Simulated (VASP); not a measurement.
Input of a VASP 6.6.1 run:

Contents of INCAR:

```
SYSTEM = Si3Ge
ALGO = Normal
EDIFF = 1E-6
EDIFFG = -0.01
ENCUT = 600
GGA = PE
IBRION = 2
ISIF = 3
ISMEAR = 0
LASPH = .True.
LCHARG = .False.
LREAL = .False.
LWAVE = .False.
NELM = 80
NSW = 40
PREC = Accurate
SIGMA = 0.05
```

The input KPOINTS:

```
k-points
0
Gamma
  11 11 3
  0 0 0
```

File POSCAR:

```
Si3Ge
1.0
    2.7150000000      0.0000000000      0.0000000000
   -1.3575000000      2.3512600000      0.0000000000
    0.0000000000      0.0000000000     10.1106100000
Si Ge
3 1
Direct
    0.0000000000      0.0000000000      0.5000000000
    0.0000000000      0.0000000000      0.7435600000
    0.0000000000      0.0000000000      0.2564400000
    0.0000000000      0.0000000000      0.0000000000
```

Potentials or basis: VASP PAW PBE potentials, release 64 (Si, Ge_d).

Command:

```bash
$ cat potpaw_PBE.64/Si/POTCAR potpaw_PBE.64/Ge_d/POTCAR > POTCAR
$ mpirun -np 1 vasp_std > vasp.out
```

Predict the relaxed cell.

a = 2.703 Å, b = 2.703 Å, c = 10.240 Å, α = 90.00°, β = 90.00°, γ = 120.00°.

Estimate the space group after relaxing (to 0.05 Å).

P6/mmm (No. 191).

Final structure:
```
CELL_PARAMETERS angstrom
2.70259 0.00000 0.00000
-1.35129 2.34051 0.00000
0.00000 0.00000 10.24015
ATOMIC_POSITIONS crystal
Si 0.00000 0.00000 0.50000
Si 0.00000 0.00000 0.74352
Si 0.00000 0.00000 0.25648
Ge 0.00000 0.00000 0.00000
```

The PBE cell relaxation behind this (4 atoms in its input) took 1.7 min of wall time on one MPI rank of Intel Xeon Platinum 8259CL (Skylake/Cascade Lake). The host was shared with other jobs, which can slow a run.

Follow-up:

There is a warning in the output of the VASP run above:

```
Your highest band is occupied at some k-points! Unless you are
performing a calculation for an insulator or semiconductor, without
unoccupied bands, you have included TOO FEW BANDS!! Please increase
the parameter NBANDS in file INCAR to ensure that the highest band
is unoccupied at all k-points. It is always recommended to include
a few unoccupied bands to accelerate the convergence of
molecular-dynamics runs (even for insulators or semiconductors),
since the presence of unoccupied bands improves wavefunction
prediction and helps to suppress 'band-crossings'.
```

With 17 bands the highest one wasn't always empty. A run without an empty band can't tell whether further states should be occupied, and if they should, its results are off.

The run was repeated with this line in the INCAR, all else as before:

```
NBANDS = 24
```

The warning no longer appears.

|  | first run | second run |
| --- | --- | --- |
| relaxed length of the first cell vector (Å) | 2.703 | 2.702 |
| relaxed length of the third cell vector (Å) | 10.240 | 10.242 |

Here the values hardly move, which could only be known by checking.

Both runs used VASP 6.6.1, the later one in a build with local bug fixes. The second took 74 s on one core of an Intel Xeon 6975P-C, on a shared host.
